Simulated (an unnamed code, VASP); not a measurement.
# Ta (Ta(100) film of 2 layers): VASP beside the unnamed code, part 2 of 2

One calculation is typed for both programs; each brings its own data sets. How far apart do they land? The structure shown is the start of the unnamed-code relaxation below; VASP solves that cell, so the two are compared at the walk's first step.

VASP 6.6.1 and the unnamed code.

So far. Step 3 (VASP: single point, PBEsol, start cell, pair 1): The run ends at a pressure of -3.76 GPa, with forces up to 2.4 eV/Å.

## Step 6: VASP: single point, PBEsol, start cell, pair 2

Level of this step: PBEsol; plane waves and PAW (Ta_pv) (VASP).

The same cell, functional, mesh and smearing now go to VASP, with its own data sets.

File INCAR:

```
SYSTEM = Ta
PREC = Accurate
ENCUT = 400
EDIFF = 1E-06
NELM = 120
ISMEAR = 1
SIGMA = 0.2
LREAL = .FALSE.
ALGO = Normal
GGA = PS
NBANDS = 17
LASPH = .TRUE.
LORBIT = 11
LWAVE = .FALSE.
LCHARG = .FALSE.
ISIF = 2
LDIPOL = .TRUE.
IDIPOL = 3
DIPOL = 0.5 0.5 0.222
LVHAR = .TRUE.
GGA_COMPAT = .FALSE.
NELMDL = -8
KPAR = 2
```

File POSCAR:

```
Ta
1.0
    2.6824850000      0.0000000000      0.0000000000
    0.0000000000      2.6824850000      0.0000000000
    0.0000000000      0.0000000000     28.4459020000
Ta
2
Direct
    0.0000000000      0.0000000000      0.1831895153
    0.4999998136      0.4999998136      0.2616900318
```

File KPOINTS:

```
Automatic mesh
0
Gamma
12 12 1
0 0 0
```

PAW data sets: Ta_pv (PBE family, release 64).

The run is started by

```sh
$ mpirun -np 2 vasp_std
```

Numbers of over 12 decimals in the logs are rounded to 6 here.

Output:

```text
[banner, memory and clock lines left out]
running    2 mpi-ranks, on    1 nodes
[...]
[... a notice as in an earlier step ...]

 LDA part: xc-table for (Slater+PW92), standard interpolation
 POSCAR, INCAR and KPOINTS ok, starting setup
[...]
entering main loop
       N       E                     dE             d eps       ncg     rms          rms(c)
DAV:   1     0.104873123138E+03    0.10487E+03   -0.10932E+04  1232   0.803E+02
DAV:   2    -0.194545285901E+02   -0.12433E+03   -0.12283E+03  1401   0.215E+02
DAV:   3    -0.241898104841E+02   -0.47353E+01   -0.46047E+01  1155   0.402E+01
DAV:   4    -0.242692931641E+02   -0.79483E-01   -0.78789E-01  1322   0.559E+00
[...]
DAV:  23    -0.224407445163E+02   -0.36395E-05   -0.12604E-07   704   0.119E-03    0.175E-04
DAV:  24    -0.224407461562E+02   -0.16399E-05   -0.67047E-08   668   0.632E-04    0.102E-04
DAV:  25    -0.224407462875E+02   -0.13130E-06   -0.35216E-09   604   0.383E-04
   1 F= -.22440746E+02 E0= -.22439074E+02  d E =-.501803E-02
```

Hardware: 2 MPI ranks of Intel Xeon Platinum 8488C (Sapphire Rapids), shared host.

OUTCAR, selected parts (step 6):

```text
  Total        0.0827783      0.0827783     -0.0576221      0.0000000      0.0000000      0.0000000
  in kB        0.6479367      0.6479367     -0.4510299      0.0000000      0.0000000      0.0000000
  external PRESSURE =       0.2816145 kB  Pullay stress =       0.0000000 kB

 POSITION                                       TOTAL-FORCE (eV/Angst)
 -----------------------------------------------------------------------------------
      0.00000      0.00000      5.21099         0.000000      0.000000      0.016304
      1.34124      1.34124      7.44401         0.000000      0.000000     -0.016304
 -----------------------------------------------------------------------------------
    total drift:                                0.000118      0.000118     -0.000074

  FREE ENERGIE OF THE ION-ELECTRON SYSTEM (eV)
  ---------------------------------------------------
  free  energy   TOTEN  =       -22.4407462875 eV

  energy  without entropy=      -22.4357282535  energy(sigma->0) =      -22.43907361

[... 3 further parts left out ...]
[key lines of the parts left out:]
E-fermi :  -2.8219
```

The run ends at a pressure of 0.03 GPa, with forces up to 0.016 eV/Å.

## Step 7: Differences

What differs besides the data sets and the points named for the pairs above, as far as they apply: the data sets hold 26 valence electrons in the unnamed code (on its PAW soft_1 files) and 22 in VASP. Total energies have different zeros and are not compared.

At this near-relaxed geometry the largest component of a force difference is 8 meV/Å. With vacuum in the cell, a pressure given here is an average over mostly empty space and none of the material.

## Step 8: unnamed code: relaxation, PBEsol

The two programs are compared at the cell with which this relaxation starts, whose forces are those of its first step.

The structure compared here is the start of the unnamed-code relaxation; VASP solves that cell, so the two are compared at the walk's first step.

File input.yaml:

```yaml
crystal:
  lattice:
    - [2.6566607267, 0.0, 0.0]
    - [0.0, 2.6566607267, 0.0]
    - [0.0, 0.0, 27.1099997854]
  atoms:
    - { symbol: Ta, position: [0.0, 0.0, 0.1905578978] }
    - { symbol: Ta, position: [0.5, 0.5, 0.276244024] }
  periodic: [true, true, false]
kpoints:
  mp_grid: { grid: [12, 12, 1] }
hamiltonian:
  xc: pbesol
  pseudopotentials: { kind: paw, paw: { folder: soft_1 }, xc_functional: pbe }
scf:
  occupations: { method: gaussian, width: 0.1 }
output:
  forces: true
  stress: true
  eigenvalues: true
  write_density: true
  write_potential: true
  elf: true
  volumetric_format: npy
relax:
  adjacent_minimum: "off"
  f_tol: 0.005
  max_steps: 80
  cell: { stress_2d_tol: 0.02 }
```

The run is started by

```sh
$ dft run input.yaml --threads 8 --pin off --max-ram 20480MiB --backend cpu --events-out ev --progress --plain --runs-dir out
```

Output:

```text
[...]
Crystal: 2 atoms, lattice volume = 200.767 Å³
Basis set: ecut = 420 eV, 3939 PW (Γ), exchange–correlation on 36×36×384 points (8 copies of the dense FFT grid, shifted against one another)
Bands: 17, of which v1, the nominal top of the filled ones, is band 13 counted from 1 (12 counted from 0)
Symmetry: 16 space group operations
[...]
k-point 27: bands = [... 9 lower, -9.1055, -7.3105, -7.3105, -3.1020, -3.1020, -1.5784, -1.5784, 1.9055]
--- Relaxed structure (6 steps of the walk, 5 accepted, 1 SCFs on fresh bases) ---
[...]
cell:  # Å, volume = 204.6889 Å³
    - [2.682485, 0, 0]
    - [0, 2.682485, 0]
    - [0, 0, 28.445902]
  atoms:
    - { symbol: Ta, position: [0, 0, 0.183190] }
    - { symbol: Ta, position: [0.500000, 0.500000, 0.261690] }
[key lines of the parts left out:]
SCF converged after 7 iterations
Free energy (F): -19612.154200 eV
Fermi energy:    -4.743376 eV
P = ½ c Tr σ = -0.0087 N/m
```

It took 8.1 s on 8 threads of Arm Neoverse V2, shared host; peak memory 0.6 GiB.

## Step 9: VASP: single point, PBEsol, start cell, pair 3

The same cell, functional, mesh and smearing now go to VASP, with its own data sets.

Edit INCAR of step 6 so:

```diff
@@ -5,4 +5,4 @@
 NELM = 120
-ISMEAR = 1
-SIGMA = 0.2
+ISMEAR = 0
+SIGMA = 0.1
 LREAL = .FALSE.
```

File POSCAR:

```
Ta
1.0
    2.6566610000      0.0000000000      0.0000000000
    0.0000000000      2.6566610000      0.0000000000
    0.0000000000      0.0000000000     28.4459020000
Ta
2
Direct
    0.0000000000      0.0000000000      0.1816087604
    0.4999998118      0.4999998118      0.2632707868
```

KPOINTS is that of step 6.

The run is started by

```sh
$ mpirun -np 2 vasp_std
```

Output:

```text
[... set-up lines as in an earlier step ...]
 entering main loop
       N       E                     dE             d eps       ncg     rms          rms(c)
DAV:   1     0.101402989290E+03    0.10140E+03   -0.11076E+04  1256   0.813E+02
DAV:   2    -0.197897693459E+02   -0.12119E+03   -0.11987E+03  1373   0.217E+02
DAV:   3    -0.241479089377E+02   -0.43581E+01   -0.42961E+01  1226   0.395E+01
DAV:   4    -0.242104689388E+02   -0.62560E-01   -0.62390E-01  1325   0.507E+00
[...]
DAV:  23    -0.224305321261E+02   -0.23704E-05   -0.11009E-07   697   0.255E-03    0.153E-04
DAV:  24    -0.224305335712E+02   -0.14452E-05   -0.44692E-08   663   0.827E-04    0.186E-04
DAV:  25    -0.224305339717E+02   -0.40045E-06   -0.13955E-08   639   0.390E-04
   1 F= -.22430534E+02 E0= -.22424339E+02  d E =-.123903E-01
```

Parts of OUTCAR (step 9):

```text
  Total        0.1280863      0.1280863     -0.7516216      0.0000000      0.0000000      0.0000000
  in kB        1.0221655      1.0221655     -5.9981572      0.0000000      0.0000000      0.0000000
  external PRESSURE =      -1.3179421 kB  Pullay stress =       0.0000000 kB

 POSITION                                       TOTAL-FORCE (eV/Angst)
 -----------------------------------------------------------------------------------
      0.00000      0.00000      5.16603         0.000000      0.000000      0.313380
      1.32833      1.32833      7.48898         0.000000     -0.000000     -0.313380
 -----------------------------------------------------------------------------------
    total drift:                                0.000117      0.000117     -0.000128

  FREE ENERGIE OF THE ION-ELECTRON SYSTEM (eV)
  ---------------------------------------------------
  free  energy   TOTEN  =       -22.4305339717 eV

  energy  without entropy=      -22.4181436977  energy(sigma->0) =      -22.42433883

[... 1 part as in an earlier step ...]

[... 2 further parts left out ...]
[key lines of the parts left out:]
E-fermi :  -2.8399
```

The run ends at a pressure of -0.13 GPa, with forces up to 0.31 eV/Å.

## Step 10: Side by side

What differs besides the data sets and the points named for the pairs above, as far as they apply: the data sets hold 26 valence electrons in the unnamed code (on its PAW soft_1 files) and 22 in VASP. Total energies have different zeros and are not compared.

Forces (eV/Å; atoms numbered as in POSCAR):

```
atom       unnamed x, y, z          VASP x, y, z
 Ta1   0.000, 0.000, 0.322   0.000, 0.000, 0.313
 Ta2  0.000, 0.000, -0.322  0.000, 0.000, -0.313
```

The forces differ by 5.1 meV/Å r.m.s., which is 2.8 % of the r.m.s. force of 0.181 eV/Å (both taken over all components). With vacuum in the cell, a pressure given here is an average over mostly empty space and none of the material.

## Step 11: Results

| Item | Value |
| --- | --- |
| r.m.s. force difference (single point, PBEsol, start cell, pair 1) | 0.11 % of the r.m.s. force |
| r.m.s. force difference (single point, PBEsol, start cell, pair 2) | 4.5 meV/Å |
| r.m.s. force difference (single point, PBEsol, start cell, pair 3) | 5.1 meV/Å |

The r.m.s. force difference is 5.1 meV/Å (single point, PBEsol, start cell, pair 3), within the 12 meV/Å picked in this series as the mark of a large difference. The data sets hold unlike numbers of valence electrons (26 in the unnamed code and 22 in VASP), so part of the differences comes from the potentials. 4 further runs of this series are not shown here. Such differences can come from data sets, numerical settings and the points named under the comparisons, not from the functional's error against experiment.

[Lines on the potential files, build, host, timing and source positions are cut from VASP's logs without a mark.]

[Logs are printed without paths, hosts, clocks, repeated set-up lines and the standing remarks that a program may print on its own settings, such as how far it seeks lower states.]

[Hosts, paths, dates, database ids (printed as entryN), source tags and the programs' standing remarks are cut or masked in the printed files.]
